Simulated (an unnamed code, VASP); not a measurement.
# Cross-check of YbSe between VASP and the unnamed code

Wanted: the spread between two codes on one cell, functional and k mesh. The cell is taken from a series of runs on this material, whose earlier steps may have relaxed, scaled, displaced or heated it; both programs get it as it stands.

Method: plane waves, with VASP 6.6.1 beside it; HSE06, in the unnamed code.

### Step 1. The structure

It takes space group Fm-3m (No. 225, cubic). Conventional cell: a = 5.867 Å, b = 5.867 Å, c = 5.867 Å, α = 90.00°, β = 90.00°, γ = 90.00°. Yb has 6 Se at 2.93 Å nearest. Se has 6 Yb at 2.93 Å nearest. Farther neighbours and most contacts between anions are not listed.

Structure file:

```xyz
2
Lattice="0.0000 2.9335 2.9335 2.9335 0.0000 2.9335 2.9335 2.9335 0.0000" Properties=species:S:1:pos:R:3 pbc="T T T"
Yb    0.0000    0.0000    0.0000
Se    2.9335    2.9335    2.9335
```

### Step 2. VASP: single point, HSE06

With cell and atoms fixed, the geometry can't cause a difference; cores, projectors, grids and the points listed under the comparison can.

Lines of VASP's logs that name or quote its potential files are left out.

The run reads the wave functions of an earlier VASP run, which isn't shown here.

Input file INCAR:

```
SYSTEM = YbSe
PREC = Accurate
ENCUT = 450
EDIFF = 1E-06
NELM = 100
ISMEAR = 0
SIGMA = 0.1
LREAL = .FALSE.
ALGO = Normal
LHFCALC = .TRUE.
AEXX = 0.25
GGA = PE
HFSCREEN = 0.208
LASPH = .TRUE.
NBANDS = 21
PRECFOCK = Fast
LORBIT = 11
LWAVE = .FALSE.
LCHARG = .FALSE.
KPAR = 16
ISIF = 2
```

Input file POSCAR:

```
YbSe
1.0
    0.0000000000      2.9335000000      2.9335000000
    2.9335000000      0.0000000000      2.9335000000
    2.9335000000      2.9335000000      0.0000000000
Yb Se
1 1
Direct
    0.0000000000      0.0000000000      0.0000000000
    0.5000000000      0.5000000000      0.5000000000
```

Input file KPOINTS:

```
Automatic mesh
0
Gamma
6 6 6
0 0 0
```

The projector-augmented-wave data sets are Yb and Se (PBE family, release 64).

Started as:

```console
$ mpirun -np 16 vasp_std
```

Numbers of over 12 decimals in the logs are rounded to 6 here.

Log:

```text
[banner, memory and clock lines left out]
running   16 mpi-ranks, on    1 nodes
 distrk:  each k-point on    1 cores,   16 groups
 distr:  one band on    1 cores,    1 groups

 POSCAR found type information on POSCAR YbSe
 POSCAR found :  2 types and       2 ions
|                                                                             |
|           W    W    AA    RRRRR   N    N  II  N    N   GGGG   !!!           |
|           W    W   A  A   R    R  NN   N  II  NN   N  G    G  !!!           |
|           W    W  A    A  R    R  N N  N  II  N N  N  G       !!!           |
|           W WW W  AAAAAA  RRRRR   N  N N  II  N  N N  G  GGG   !            |
|           WW  WW  A    A  R   R   N   NN  II  N   NN  G    G                |
|           W    W  A    A  R    R  N    N  II  N    N   GGGG   !!!           |
|                                                                             |
|     For optimal performance we recommend to set                             |
|       NCORE = 2 up to number-of-cores-per-socket                            |
|     NCORE specifies how many cores store one orbital (NPAR=cpu/NCORE).      |
|     This setting can greatly improve the performance of VASP for DFT.       |
|     The default, NCORE=1 might be grossly inefficient on modern             |
|     multi-core architectures or massively parallel machines. Do your [...]  |
|     Unfortunately you need to use the default for GW and RPA                |
|     calculations (for HF NCORE is supported but not extensively tested      |
|     yet).                                                                   |
|                                                                             |

 LDA part: xc-table for (Slater+PW92), standard interpolation
 found WAVECAR, reading the header
 POSCAR, INCAR and KPOINTS ok, starting setup
 FFT: planning ... GRIDC
 FFT: planning ... GRID_SOFT
 FFT: planning ... GRID
 reading WAVECAR
 the WAVECAR file was read successfully
 initial charge from wavefunction
 entering main loop
       N       E                     dE             d eps       ncg     rms          rms(c)
DAV:   1    -0.138696589270E+02   -0.13870E+02   -0.48107E+00   915   0.733E+01    0.117E+01
DAV:   2    -0.134928723240E+02    0.37679E+00   -0.34256E+00   828   0.140E+02    0.142E+01
DAV:   3    -0.135053230571E+02   -0.12451E-01   -0.34319E-01  1075   0.201E+01    0.348E+00
DAV:   4    -0.135105349245E+02   -0.52119E-02   -0.44583E-02  1137   0.307E+00    0.487E+00
DAV:   5    -0.135105793106E+02   -0.44386E-04   -0.23855E-03  1190   0.545E-01    0.296E+00
DAV:   6    -0.135105081313E+02    0.71179E-04   -0.28569E-04  1169   0.162E-01    0.188E+00
DAV:   7    -0.135104944927E+02    0.13639E-04   -0.90555E-05  1142   0.101E-01    0.121E+00
DAV:   8    -0.135104920837E+02    0.24090E-05   -0.16981E-05  1009   0.351E-02    0.760E-01
DAV:   9    -0.135104927054E+02   -0.62167E-06   -0.84423E-06  1094   0.222E-02
   1 F= -.13510493E+02 E0= -.13510493E+02  d E =-.171289E-10
```

OUTCAR, selected parts (step 2):

```text
ion  position               nearest neighbor table
   1  0.000  0.000  0.000-   2 2.93   2 2.93   2 2.93   2 2.93   2 2.93   2 2.93
   2  0.500  0.500  0.500-   1 2.93   1 2.93   1 2.93   1 2.93   1 2.93   1 2.93

  LATTYP: Found a face centered cubic cell.
 ALAT       =     5.8670000000

 Subroutine GETGRP returns: Found 48 space group operations
 (whereof 48 operations were pure point group operations)

The static configuration has the point symmetry O_h .

 Found     16 irreducible k-points:

   k-points           NKPTS =     16   k-points in BZ     NKDIM =    216   number of bands    NBANDS=     21

   dimension x,y,z NGX =    30 NGY =   30 NGZ =   30
   dimension x,y,z NGXF=    60 NGYF=   60 NGZF=   60

   ENCUT  =  450.0 eV  33.07 Ry    5.75 a.u.   7.18  7.18  7.18*2*pi/ulx,y,z

   NELECT =      30.0000    total number of electrons

 k-points in reciprocal lattice and weights: Automatic mesh
   0.00000000  0.00000000  0.00000000       0.005
   0.16666667  0.00000000  0.00000000       0.037
   0.33333333  0.00000000  0.00000000       0.037
   0.50000000  0.00000000  0.00000000       0.019
   0.16666667  0.16666667  0.00000000       0.028
   0.33333333  0.16666667  0.00000000       0.111
   0.50000000  0.16666667  0.00000000       0.111
  -0.33333333  0.16666667  0.00000000       0.111
  -0.16666667  0.16666667  0.00000000       0.056
[...]
-0.33333333  0.33333333  0.16666667       0.111
  -0.33333333  0.50000000  0.16666667       0.056

  exchange ACFDT corr.  =         0.00000000  see jH, gK, PRB 81, 115126

 average (electrostatic) potential at core
       1 -23.9188       2 -51.1984

 E-fermi :   3.3439

 k-point     1 :       0.0000    0.0000    0.0000
  band No.  band energies     occupation
    ...
     11       2.4777      2.00000
     12       2.4777      2.00000
     13       2.9195      2.00000
     14       2.9195      2.00000
     15       2.9195      2.00000
     16       5.1724      0.00000
     17       6.1175      0.00000
     18       6.1175      0.00000
     19       6.1175      0.00000
     20       7.1578      0.00000
    ...

 k-point     2 :       0.1667    0.0000    0.0000
  band No.  band energies     occupation
    ...
     11       2.4537      2.00000
     12       2.4780      2.00000
     13       2.6289      2.00000
     14       2.7014      2.00000
     15       2.7014      2.00000
     16       5.8422      0.00000
     17       6.6633      0.00000
     18       6.6633      0.00000
     19       7.1297      0.00000
     20       8.1623      0.00000
    ...

 k-point     3 :       0.3333    0.0000    0.0000
  band No.  band energies     occupation
    ...
     11       2.4123      2.00000
     12       2.4788      2.00000
     13       2.4940      2.00000
     14       2.5086      2.00000
     15       2.5086      2.00000
     16       6.2930      0.00000
     17       8.0093      0.00000
     18       8.0093      0.00000
     19       9.2233      0.00000
     20      10.3049      0.00000
    ...

  Total        0.1217167      0.1217167      0.1217167      0.0000000     -0.0000000     -0.0000000
  in kB        3.8625349      3.8625349      3.8625349      0.0000000     -0.0000000     -0.0000000
  external PRESSURE =       3.8625349 kB  Pullay stress =       0.0000000 kB

  energy-cutoff  :      450.00
  volume of cell :       50.49
      direct lattice vectors                 reciprocal lattice vectors
     0.000000000  2.933500000  2.933500000    -0.170444861  0.170444861  0.170444861
     2.933500000  0.000000000  2.933500000     0.170444861 -0.170444861  0.170444861
     2.933500000  2.933500000  0.000000000     0.170444861  0.170444861 -0.170444861

 POSITION                                       TOTAL-FORCE (eV/Angst)
 -----------------------------------------------------------------------------------
      0.00000      0.00000      0.00000         0.000000     -0.000000     -0.000000
      2.93350      2.93350      2.93350        -0.000000      0.000000      0.000000
 -----------------------------------------------------------------------------------
    total drift:                                0.000014      0.000033      0.000021

  FREE ENERGIE OF THE ION-ELECTRON SYSTEM (eV)
  ---------------------------------------------------
  free  energy   TOTEN  =       -13.5104927054 eV

  energy  without entropy=      -13.5104927053  energy(sigma->0) =      -13.51049271

 total charge
# of ion       s       p       d       f       tot
--------------------------------------------------
    1        2.089   6.095   0.268  13.819  22.271
    2        1.440   2.557   0.013   0.000   4.010
--------------------------------------------------
tot          3.529   8.652   0.280  13.819  26.280

[... 3 further parts left out ...]
```

This run has no spin polarisation, so a moment on Yb, if there is one, isn't seen.

### Correction: the electronic cycle stopped too early

The electronic cycle of VASP's single point in step 2 ended like this:

```text
DAV:   7    -0.135104944927E+02    0.13639E-04   -0.90555E-05  1142   0.101E-01    0.121E+00
DAV:   8    -0.135104920837E+02    0.24090E-05   -0.16981E-05  1009   0.351E-02    0.760E-01
DAV:   9    -0.135104927054E+02   -0.62167E-06   -0.84423E-06  1094   0.222E-02
```

It met EDIFF = 1e-06 eV while the density's residual, rms(c) in the last column, was still 0.076. EDIFF only tests the change in energy from one step to the next, and that can pause while the density is still moving.

The rerun has a tighter EDIFF. It starts from fresh semilocal orbitals, as the first run did. Changes to INCAR:

```diff
-EDIFF = 1E-06
+EDIFF = 1E-09
-NELM = 100
+NELM = 300
```

Started by `mpirun -np 16 vasp_std`, it ends with:

```text
DAV:  21    -0.135104921427E+02    0.15566E-08   -0.28693E-10   366   0.384E-04    0.148E-03
DAV:  22    -0.135104921412E+02    0.15616E-08   -0.23127E-10   351   0.369E-04    0.966E-04
DAV:  23    -0.135104921408E+02    0.37899E-09   -0.17432E-10   351   0.328E-04
   1 F= -.13510492E+02 E0= -.13510492E+02  d E =-.400344E-10
```

The runs of the test:

| run | EDIFF (eV) | last rms(c) | energy (eV) | pressure (GPa) |
| --- | --- | --- | --- | --- |
| first run | 1e-06 | 7.6e-02 | -13.5105 | 0.39 |
| the same again | 1e-06 | 7.6e-02 | -13.5105 | 0.39 |
| test | 1e-08 | 2.8e-03 | -13.5105 | 1.77 |
| rerun | 1e-09 | 9.7e-05 | -13.5105 | 1.79 |

The last step of the series changes these results by at most 0.0001 eV and 0.03 GPa, which is about how well the rerun is converged in this setting. The first run was on 16 MPI ranks of Intel Xeon Platinum 8259CL at 2.50GHz (Skylake/Cascade Lake), shared host. The new runs used another build of VASP 6.6.1, on 16 MPI ranks of AMD EPYC (Zen 4) in a virtual machine, shared host.

The pressure goes from 0.39 to 1.79 GPa. These values supersede the first ones. Other numbers and conclusions above still rest on the first settings, and may be off too.

[end of part 1 of 2]

[Lines on the potential files, build, host, timing and source positions are cut from VASP's logs without a mark.]

[Logs are printed without paths, hosts, clocks, repeated set-up lines and the standing remarks that a program may print on its own settings, such as how far it seeks lower states.]

[Hosts, paths, dates, database ids (printed as entryN), source tags and the programs' standing remarks are cut or masked in the printed files.]

[VASP runs that did not converge can be left out without a line of their own.]
